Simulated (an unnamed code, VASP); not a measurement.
## One calculation of Si5Ge, two programs

File INCAR:

```
PREC = Accurate ; ENCUT = 600
EDIFF = 1E-6 ; ISMEAR = 0
SIGMA = 0.1 ; LREAL = F
LASPH = T ; NELM = 80
ALGO = Normal ; ISIF = 3
LWAVE = F ; LCHARG = F
GGA = PE ; IBRION = 2
NSW = 90 ; EDIFFG = -0.04
```

File KPOINTS:

```
regular mesh
0
Gamma
  6 6 2
```

POSCAR

```
Si5Ge
1.0
    2.8211855700      0.0000000000      0.0000000000
   -1.4105927900      2.4432183800      0.0000000000
    0.0000000000      0.0000000000     13.8209302600
Si Ge
5 1
Direct
    0.6666666700      0.3333333300      0.6666666700
    0.3333333300      0.6666666700      0.8333333300
    0.6666666700      0.3333333300      0.1666666700
    0.3333333300      0.6666666700      0.3333333300
    0.0000000000      0.0000000000      0.5000000000
    0.0000000000      0.0000000000      0.0000000000
```

Input for the unnamed code:

```yaml
crystal:
  lattice:
    - [2.82118557, 0.0, 0.0]
    - [-1.41059279, 2.44321838, 0.0]
    - [0.0, 0.0, 13.82093026]
  atoms:
    - { symbol: Si, position: [0.66666667, 0.33333333, 0.66666667] }
    - { symbol: Si, position: [0.33333333, 0.66666667, 0.83333333] }
    - { symbol: Si, position: [0.66666667, 0.33333333, 0.16666667] }
    - { symbol: Si, position: [0.33333333, 0.66666667, 0.33333333] }
    - { symbol: Si, position: [0.0, 0.0, 0.5] }
    - { symbol: Ge, position: [0.0, 0.0, 0.0] }
basis:
  ecutwfc: 420
kpoints:
  mp_grid: { grid: [6, 6, 2] }
hamiltonian:
  xc: pbe
scf:
  occupations: { method: gaussian, width: 0.1 }
  lower_state_search: "off"
output:
  forces: true
  stress: true
  eigenvalues: true
relax:
  adjacent_minimum: "off"
  f_tol: 0.04
  max_steps: 70
  cell: { stress_tol: 0.4 }
```

Alike in both runs: task relaxation of cell and atoms; functional PBE; k mesh 6 × 6 × 2; occupations gaussian, width 0.1 eV; no spin polarisation.

```csv
,VASP,unnamed code
version,VASP 6.6.1,unnamed code
potentials or method,"VASP PAW PBE potentials, release 64 (Si, Ge_d), cutoff 600 eV","scalar-relativistic, plane waves, PAW"
valence electrons in the cell,34,34
```

|  | VASP | unnamed code | unnamed code less VASP |
| --- | --- | --- | --- |
| gap on the k mesh at the Fermi level, each at its own relaxed structure (eV) | none | none | - |
| relaxed volume (Å³/atom) | 15.70 | 15.96 | +0.262 |
| relaxed cell length with the largest relative difference (Å) | 12.428 | 13.524 | +1.0968 |

A gap of «none» marks a metal or a gap that the smearing closes. One of these differences is far larger than is usual between the two programs; its cause wasn't traced.

The k mesh is coarse, so the values compare programs but aren't converged. Noted on VASP's run: too few bands were computed for a metal, which may touch its energy and stress.

How long it took:

- unnamed code: 37 s of wall time on 1 thread of an AMD EPYC (Zen 3), started by `dft run input.yaml --threads 1 --pin off --max-ram 2560MiB --backend cpu --events-out ev --progress --plain --runs-dir out`.

Each run was timed once on a shared host, so it is rough. The unnamed code's time covers its whole relaxation, of 10 steps. The unnamed code was a development build.

Refining the calculation:

The output of the VASP run above holds a warning:

```
Your highest band is occupied at some k-points! Unless you are
performing a calculation for an insulator or semiconductor, without
unoccupied bands, you have included TOO FEW BANDS!! Please increase
the parameter NBANDS in file INCAR to ensure that the highest band
is unoccupied at all k-points. It is always recommended to include
a few unoccupied bands to accelerate the convergence of
molecular-dynamics runs (even for insulators or semiconductors),
since the presence of unoccupied bands improves wavefunction
prediction and helps to suppress 'band-crossings'.
```

With 21 bands the highest one wasn't always empty. A run without an empty band can't tell whether further states should be occupied, and if they should, its results are off.

So the calculation was run again with this line in the INCAR, and nothing else changed:

```
NBANDS = 30
```

The warning no longer appears.

|  | first run | second run |
| --- | --- | --- |
| relaxed volume per atom (Å³) | 15.70 | 15.70 |
| relaxed length of the third cell vector (Å) | 12.428 | 12.432 |

Here the values hardly move, which could only be known by checking.

Both runs used VASP 6.6.1, the later one in a build with local bug fixes.
